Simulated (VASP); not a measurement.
# NaYTaP3O12 (R3c) in VASP: electric field gradients with PBE

Aim: the electric field gradients of NaYTaP3O12 with PBE.

Everything below comes from runs of VASP 6.6.1. Logs are shortened: lines on timing, memory, paths and dates and some standing lists are left out, and cuts for length are marked.

### 1 The cell of the first run

Symmetry: R3c, No. 161, trigonal system. Conventional cell: a = 8.986 Å, b = 8.986 Å, c = 23.223 Å, α = 90.00°, β = 90.00°, γ = 120.00°. Na (site symmetry 3) has 6 O at 2.67 to 2.70 Å and 1 Y at 3.31 Å and 1 Ta at 3.50 Å within 3.5 Å. Y (site symmetry 3) has 6 O at 2.15 to 2.21 Å within 2.8 Å. Ta (site symmetry 3) has 6 O at 2.01 to 2.04 Å within 2.7 Å. Within 2.0 Å of P (site symmetry 1) lie 4 O at 1.50 to 1.61 Å. Within 2.0 Å of O (site symmetry 1) lie 1 P at 1.50 Å. Within 2.1 Å of O (site symmetry 1) lie 1 P at 1.61 Å and 1 Ta at 2.01 Å. Within 2.0 Å of O (site symmetry 1) lie 1 P at 1.51 Å. Within 2.1 Å of O (site symmetry 1) lie 1 P at 1.58 Å and 1 Ta at 2.04 Å.

### 2 Electric field gradients, PBE

File INCAR:

```
SYSTEM = NaYTaP3O12
ALGO = Normal
EDIFF = 1E-8
ENCUT = 970
GGA = PE
GGA_COMPAT = .FALSE.
ISIF = 2
ISMEAR = -1
LASPH = .TRUE.
LCHARG = .FALSE.
LEFG = .TRUE.
LREAL = Auto
LWAVE = .FALSE.
NBANDS = 144
NELM = 120
PREC = Accurate
SIGMA = 0.02
```

File KPOINTS:

```
k-points
0
G
  3 3 3
  0 0 0
```

File POSCAR:

```
NaYTaP3O12
1.0
    4.4927521440      2.5938916598      7.7409502900
   -4.4927521440      2.5938916598      7.7409502900
    0.0000000000     -5.1877833195      7.7409502900
Na Y Ta P O
2 2 2 6 24
Direct
    0.5030990300      0.5030990300      0.5030990300
    0.0030990300      0.0030990300      0.0030990300
    0.6457112700      0.6457112700      0.6457112700
    0.1457112700      0.1457112700      0.1457112700
    0.3524430800      0.3524430800      0.3524430800
    0.8524430800      0.8524430800      0.8524430800
    0.0481343500      0.4646914300      0.7358325300
    0.7358325300      0.0481343500      0.4646914300
    0.4646914300      0.7358325300      0.0481343500
    0.2358325300      0.9646914300      0.5481343500
    0.5481343500      0.2358325300      0.9646914300
    0.9646914300      0.5481343500      0.2358325300
    0.8907935400      0.4907536900      0.7075401200
    0.7075401200      0.8907935400      0.4907536900
    0.4907536900      0.7075401200      0.8907935400
    0.2075401200      0.9907536900      0.3907935400
    0.3907935400      0.2075401200      0.9907536900
    0.9907536900      0.3907935400      0.2075401200
    0.1374136400      0.5038787000      0.2712349100
    0.2712349100      0.1374136400      0.5038787000
    0.5038787000      0.2712349100      0.1374136400
    0.7712349100      0.0038787000      0.6374136400
    0.6374136400      0.7712349100      0.0038787000
    0.0038787000      0.6374136400      0.7712349100
    0.7898499100      0.5898701900      0.3901446300
    0.3901446300      0.7898499100      0.5898701900
    0.5898701900      0.3901446300      0.7898499100
    0.8901446300      0.0898701900      0.2898499100
    0.2898499100      0.8901446300      0.0898701900
    0.0898701900      0.2898499100      0.8901446300
    0.2198218600      0.4522014400      0.5565856900
    0.5565856900      0.2198218600      0.4522014400
    0.4522014400      0.5565856900      0.2198218600
    0.0565856900      0.9522014400      0.7198218600
    0.7198218600      0.0565856900      0.9522014400
    0.9522014400      0.7198218600      0.0565856900
```

Potentials or basis: VASP PAW PBE potentials, release 64 (Na_sv, Y_sv, Ta_sv_GW, P, O).

The run is started by

```console
> cat potpaw_PBE.64/Na_sv/POTCAR potpaw_PBE.64/Y_sv/POTCAR potpaw_PBE.64/Ta_sv_GW/POTCAR potpaw_PBE.64/P/POTCAR potpaw_PBE.64/O/POTCAR > POTCAR
> mpirun -np 1 vasp_std > vasp.out
```

OUTCAR:

```text
SYSTEM = NaYTaP3O12
   EDIFF = 1E-8
   ENCUT = 970
   GGA = PE
   ISIF = 2
   ISMEAR = -1
   LASPH = .TRUE.
   LREAL = Auto
   NELM = 120
   PREC = Accurate

 ion  position               nearest neighbor table
   1  0.503  0.503  0.503-
   2  0.003  0.003  0.003-
   3  0.646  0.646  0.646-  13 2.15  15 2.15  14 2.15  26 2.21  25 2.21  27 2.21   7 3.56   9 3.56
                             8 3.56  10 3.60  12 3.60  11 3.60
   4  0.146  0.146  0.146-  18 2.15  16 2.15  17 2.15  29 2.21  30 2.21  28 2.21  12 3.56  10 3.56
                            11 3.56   9 3.60   7 3.60   8 3.60
   5  0.352  0.352  0.352-  19 2.01  21 2.01  20 2.01  32 2.04  31 2.04  33 2.04
   6  0.852  0.852  0.852-  24 2.01  22 2.01  23 2.01  35 2.04  36 2.04  34 2.04
   7  0.048  0.465  0.736-  13 1.50  30 1.51  31 1.58  24 1.61   3 3.56   4 3.60
   8  0.736  0.048  0.465-  14 1.50  28 1.51  32 1.58  22 1.61   3 3.56   4 3.60
   9  0.465  0.736  0.048-  15 1.50  29 1.51  33 1.58  23 1.61   3 3.56   4 3.60
  10  0.236  0.965  0.548-  16 1.50  26 1.51  34 1.58  20 1.61   4 3.56   3 3.60
  11  0.548  0.236  0.965-  17 1.50  27 1.51  35 1.58  21 1.61   4 3.56   3 3.60
  12  0.965  0.548  0.236-  18 1.50  25 1.51  36 1.58  19 1.61   4 3.56   3 3.60
  13  0.891  0.491  0.708-   7 1.50   3 2.15
  14  0.708  0.891  0.491-   8 1.50   3 2.15
  15  0.491  0.708  0.891-   9 1.50   3 2.15
  16  0.208  0.991  0.391-  10 1.50   4 2.15
  17  0.391  0.208  0.991-  11 1.50   4 2.15
  18  0.991  0.391  0.208-  12 1.50   4 2.15
[... 16 lines left out ...]
  35  0.720  0.057  0.952-  11 1.58   6 2.04
  36  0.952  0.720  0.057-  12 1.58   6 2.04

  LATTYP: Found a trigonal (rhomboedric) cell.
 ALAT       =     9.3185517739
 COS(alpha) =     0.5351015792

  Lattice vectors:

 A1 = (   4.4927521440,   2.5938916598,   7.7409502900)
 A2 = (  -4.4927521440,   2.5938916598,   7.7409502900)
 A3 = (   0.0000000000,  -5.1877833195,   7.7409502900)

Analysis of symmetry for initial positions (statically):
=====================================================================
 Subroutine PRICEL returns:
 Original cell was already a primitive cell.

 Routine SETGRP: Setting up the symmetry group for a
 trigonal (rhombohedral) supercell.

 Subroutine GETGRP returns: Found  6 space group operations
 (whereof  3 operations were pure point group operations)
 out of a pool of 12 trial point group operations.

The static configuration has the point symmetry C_3 .
 The point group associated with its full space group is C_3v.

Analysis of symmetry for dynamics (positions and initial velocities):
=====================================================================
 Subroutine PRICEL returns:
 Original cell was already a primitive cell.

 Routine SETGRP: Setting up the symmetry group for a
 trigonal (rhombohedral) supercell.

 Subroutine GETGRP returns: Found  6 space group operations
 (whereof  3 operations were pure point group operations)
 out of a pool of 12 trial point group operations.

The dynamic configuration has the point symmetry C_3 .
 The point group associated with its full space group is C_3v.

 Subroutine INISYM returns: Found  6 space group operations
 (whereof  3 operations are pure point group operations),
 and found     1 'primitive' translations

----------------------------------------------------------------------------------------

                                     Primitive cell

  volume of cell :     541.2648

  direct lattice vectors                    reciprocal lattice vectors
     4.492752144  2.593891660  7.740950290     0.111290359  0.064253519  0.043061035
    -4.492752144  2.593891660  7.740950290    -0.111290359  0.064253519  0.043061035
     0.000000000 -5.187783320  7.740950290     0.000000000 -0.128507038  0.043061035

  length of vectors
     9.318551774  9.318551774  9.318551774     0.135529744  0.135529744  0.135529744

  position of ions in fractional coordinates (direct lattice)
     0.503099030  0.503099030  0.503099030
     0.003099030  0.003099030  0.003099030
     0.645711270  0.645711270  0.645711270
     0.145711270  0.145711270  0.145711270
     0.352443080  0.352443080  0.352443080
     0.852443080  0.852443080  0.852443080
[... 28 lines left out ...]
     0.719821860  0.056585690  0.952201440
[... 103 lines left out ...]
   PSTRESS=    0.0 pullay stress
   NELECT =     240.0000    total number of electrons
   NUPDOWN=      -1.0000    fix difference up-down
   EMIN   =  10.00;   EMAX   =-10.00  energy-range for DOS
   EFERMI =   0.00;   METHOD = LEGACY
   ISMEAR =    -1;   SIGMA  =   0.02  broadening in eV -4-tet -1-fermi 0-gaus
   EFERMI_NEDOS =   21; number of points for ismear=-14 and -15
   IALGO  =     38    algorithm
   IMIX   =      4    mixing-type and parameters
     AMIX     =   0.40;   BMIX     =  1.00
     AMIX_MAG =   1.60;   BMIX_MAG =  1.00
  volume/ion in A,a.u.               =      15.04       101.46
  Fermi-wavevector in a.u.,A,eV,Ry     =   1.248366  2.359070 21.203563  1.558418
  Thomas-Fermi vector in A             =   2.382456
   LORBIT       =      0    0 simple, 1 ext, 2 COOP (PROOUT), +10 PAW based schemes
   GGA     = PE    functional components
   LHFCALC =     F    Hartree Fock is set to
   AEXX    =    0.0000 exact exchange contribution
   IVDW    =     0    specifies the selected vdW correction
   LEPSILON=     F    determine dielectric tensor
   LRPA    =     F    only Hartree local field effects (RPA)
 non-spin polarized calculation
  energy-cutoff  :      970.00
  volume of cell :      541.26
 maximum number of plane-waves:     37179
 NGX is ok and might be reduce to    96
   NGX = 47   NGY = 47   NGZ = 47

 number of electron     239.9999994 magnetization

 Free energy of the ion-electron system (eV)
  ---------------------------------------------------
  ext. energy  EPLUGINS =         0.00000000
  ---------------------------------------------------
  free energy    TOTEN  =      -289.90795359 eV

  energy without entropy =     -289.90795359  energy(sigma->0) =     -289.90795359

 E-fermi :   1.1029     XC(G=0):  -8.7264

 val. band max:        0.4862234405   @ k =   0.0000   0.0000   0.0000
 cond. band min:       3.7265003951   @ k =   0.0000   0.0000   0.0000
 fundamental gap:      3.2402769546
 Fermi energy:         1.1028575590

 k-point     1 :       0.0000    0.0000    0.0000
  band No.  band energies     occupation
      1     -68.3751      2.00000
      2     -68.3751      2.00000
      3     -49.4993      2.00000
      4     -49.4993      2.00000
      5     -38.5942      2.00000
      6     -38.5942      2.00000
[... 799 lines left out ...]
    131       7.0391      0.00000
    132       7.4325      0.00000
 [bands above 132 left out]

------------------------ aborting loop because EDIFF is reached ----------------------------------------

  FORCE on cell =-STRESS in cart. coord.  units (eV):
  Direction    XX          YY          ZZ          XY          YZ          ZX
  --------------------------------------------------------------------------------------
  -------------------------------------------------------------------------------------
  Total       -1.9238272     -1.9238272     -2.8183901      0.0000000     -0.0000000      0.0000000
  in kB       -5.6946472     -5.6946472     -8.3426085      0.0000000     -0.0000000      0.0000000
  external PRESSURE =      -6.5773010 kB  Pullay stress =       0.0000000 kB

 VOLUME and BASIS-vectors are now :
 -----------------------------------------------------------------------------
  energy-cutoff  :      970.00
  volume of cell :      541.26
      direct lattice vectors                 reciprocal lattice vectors
     4.492752144  2.593891660  7.740950290     0.111290359  0.064253519  0.043061035
    -4.492752144  2.593891660  7.740950290    -0.111290359  0.064253519  0.043061035
     0.000000000 -5.187783320  7.740950290     0.000000000 -0.128507038  0.043061035

 POSITION                                       TOTAL-FORCE (eV/Angst)
 -----------------------------------------------------------------------------------
      0.00000      0.00000     11.68339         0.000000     -0.000000     -0.076127
      0.00000      0.00000      0.07197         0.000000     -0.000000     -0.076127
      0.00000      0.00000     14.99526         0.000000     -0.000000     -0.062293
      0.00000      0.00000      3.38383         0.000000     -0.000000     -0.062293
      0.00000      0.00000      8.18473         0.000000      0.000000      0.031850
      0.00000      0.00000     19.79616         0.000000      0.000000      0.031850
[... 28 lines left out ...]
      2.97976     -2.92590     13.38108         0.073708     -0.081962      0.056441
      1.04402      4.04349     13.38108         0.034127      0.104814      0.056441
 -----------------------------------------------------------------------------------
    total drift:                                0.000000      0.000000     -0.079053

  FREE ENERGIE OF THE ION-ELECTRON SYSTEM (eV)
  ---------------------------------------------------
  free  energy   TOTEN  =      -289.9079535927 eV

  energy  without entropy=     -289.9079535927  energy(sigma->0) =     -289.90795359

 Electric field gradients (V/A^2)
---------------------------------------------------------------------
 ion       V_xx      V_yy      V_zz      V_xy      V_xz      V_yz
---------------------------------------------------------------------
   1       3.034     3.034    -6.068    -0.000    -0.000    -0.000
   2       3.034     3.034    -6.068     0.000     0.000    -0.000
   3     -14.162   -14.162    28.324     0.000     0.000    -0.000
   4     -14.162   -14.162    28.324    -0.000    -0.000    -0.000
   5      37.079    37.079   -74.157     0.000     0.000    -0.000
   6      37.079    37.079   -74.157    -0.000    -0.000    -0.000
[... 28 lines left out ...]
  35      87.305   -61.121   -26.184    12.152   -40.750    -8.915
  36     -13.490    39.674   -26.184   -70.346    28.096   -30.833
---------------------------------------------------------------------

 Electric field gradients after diagonalization (V/A^2)
 (convention: |V_zz| > |V_xx| > |V_yy|)
----------------------------------------------------------------------
 ion       V_xx      V_yy      V_zz     asymmetry (V_yy - V_xx)/ V_zz
----------------------------------------------------------------------
   1       3.034     3.034    -6.068       0.000
   2       3.034     3.034    -6.068       0.000
   3     -14.162   -14.162    28.324       0.000
   4     -14.162   -14.162    28.324       0.000
   5      37.079    37.079   -74.157       0.000
   6      37.079    37.079   -74.157       0.000
[... 28 lines left out ...]
  35     -63.314   -38.364   101.678       0.245
  36     -63.314   -38.364   101.678       0.245
----------------------------------------------------------------------

           NMR quadrupolar parameters

 Cq : quadrupolar parameter    Cq=e*Q*V_zz/h
 eta: asymmetry parameters     (V_yy - V_xx)/ V_zz
 Q  : nuclear electric quadrupole moment in mb (millibarn)
----------------------------------------------------------------------
 ion       Cq(MHz)       eta       Q (mb)
----------------------------------------------------------------------
   1      -0.015       0.000       1.000
   2      -0.015       0.000       1.000
   3       0.068       0.000       1.000
   4       0.068       0.000       1.000
   5      -0.179       0.000       1.000
   6      -0.179       0.000       1.000
[... 28 lines left out ...]
  35       0.246       0.245       1.000
  36       0.246       0.245       1.000
----------------------------------------------------------------------
```

It took 1.7 h on 1 thread of Intel Xeon Platinum 8488C (Sapphire Rapids), shared host; peak memory 2.1 GiB.

What came out:

- Free energy: -289.9080 eV
- Pressure: -0.7 GPa
- Largest force: 0.196 eV/Å
- Band gap on the k mesh: 3.24 eV
- Largest electric field gradient by atom: Na -6.1; Y +28.3; Ta -74.2; P -46.1; O +78.9, +106.0, +87.7, +101.7 (equal values listed once) V/Å²

Forces on the atoms (eV/Å):
```
Na   0.000  0.000 -0.076
Na   0.000  0.000 -0.076
Y    0.000  0.000 -0.062
Y    0.000  0.000 -0.062
Ta   0.000  0.000  0.032
Ta   0.000  0.000  0.032
P   -0.099  0.128  0.020
P   -0.061 -0.149  0.020
P    0.160  0.022  0.020
P   -0.160  0.022  0.020
P    0.061 -0.149  0.020
P    0.099  0.128  0.020
O   -0.126  0.040 -0.145
O    0.029 -0.129 -0.145
O    0.097  0.089 -0.145
O   -0.097  0.089 -0.145
O   -0.029 -0.129 -0.145
O    0.126  0.040 -0.145
O    0.012  0.058  0.064
O   -0.057 -0.019  0.064
O    0.044 -0.040  0.064
O   -0.044 -0.040  0.064
O    0.057 -0.019  0.064
O   -0.012  0.058  0.064
O   -0.140 -0.055  0.040
O    0.118 -0.094  0.040
O    0.022  0.149  0.040
O   -0.022  0.149  0.040
O   -0.118 -0.094  0.040
O    0.140 -0.055  0.040
O   -0.034  0.105  0.056
O   -0.074 -0.082  0.056
O    0.108 -0.023  0.056
O   -0.108 -0.023  0.056
O    0.074 -0.082  0.056
O    0.034  0.105  0.056
```

Stress tensor (GPa, compression positive):
```
-0.57  0.00  0.00
 0.00 -0.57  0.00
 0.00  0.00 -0.83
```

Electric field gradients, principal values (V/Å²):
```tsv
atom	least	middle	greatest (by size)
1 Na	3.034	3.034	-6.068
2 Na	3.034	3.034	-6.068
3 Y	-14.162	-14.162	28.324
4 Y	-14.162	-14.162	28.324
5 Ta	37.079	37.079	-74.157
6 Ta	37.079	37.079	-74.157
7 P	9.485	36.619	-46.104
8 P	9.485	36.619	-46.104
9 P	9.485	36.619	-46.104
10 P	9.485	36.619	-46.104
11 P	9.485	36.619	-46.104
12 P	9.485	36.619	-46.104
13 O	-35.897	-42.980	78.877
14 O	-35.897	-42.980	78.877
15 O	-35.897	-42.980	78.877
16 O	-35.897	-42.980	78.877
17 O	-35.897	-42.980	78.877
18 O	-35.897	-42.980	78.877
19 O	-48.209	-57.835	106.044
20 O	-48.209	-57.835	106.044
21 O	-48.209	-57.835	106.044
22 O	-48.209	-57.835	106.044
23 O	-48.209	-57.835	106.044
24 O	-48.209	-57.835	106.044
25 O	-37.619	-50.118	87.737
26 O	-37.619	-50.118	87.737
27 O	-37.619	-50.118	87.737
28 O	-37.619	-50.118	87.737
29 O	-37.619	-50.118	87.737
30 O	-37.619	-50.118	87.737
31 O	-38.364	-63.314	101.678
32 O	-38.364	-63.314	101.678
33 O	-38.364	-63.314	101.678
34 O	-38.364	-63.314	101.678
35 O	-38.364	-63.314	101.678
36 O	-38.364	-63.314	101.678
```

Caveat: without QUAD_EFG the Cq values of the log hold for a quadrupole moment of 1 mb, not for the nuclei; spin-orbit coupling is left out, which moves the levels of the heavy elements. A k mesh can miss the band edges.

A second look at the settings:

A setting needs another look in the VASP run above. LREAL = Auto evaluates the projectors on a real-space grid. That approximation is meant to save time in large cells, and LREAL = .FALSE. avoids its error.

The run was repeated with this line in the INCAR, all else as before:

```
LREAL = .FALSE.
```

|  | first run | second run |
| --- | --- | --- |
| energy per atom, σ → 0 (eV) | -8.0530 | -8.0528 |
| pressure (GPa) | -0.66 | -0.66 |
| gap on the k mesh (eV) | 3.24 | 3.24 |
| largest force on an atom (eV/Å) | 0.196 | 0.200 |

Here the values hardly move, which could only be known by checking.

Both runs used VASP 6.6.1, the later one in a build with local bug fixes that don't change this comparison. The second took 180 min on one core of an Intel Xeon Platinum 8375C, on a shared host.
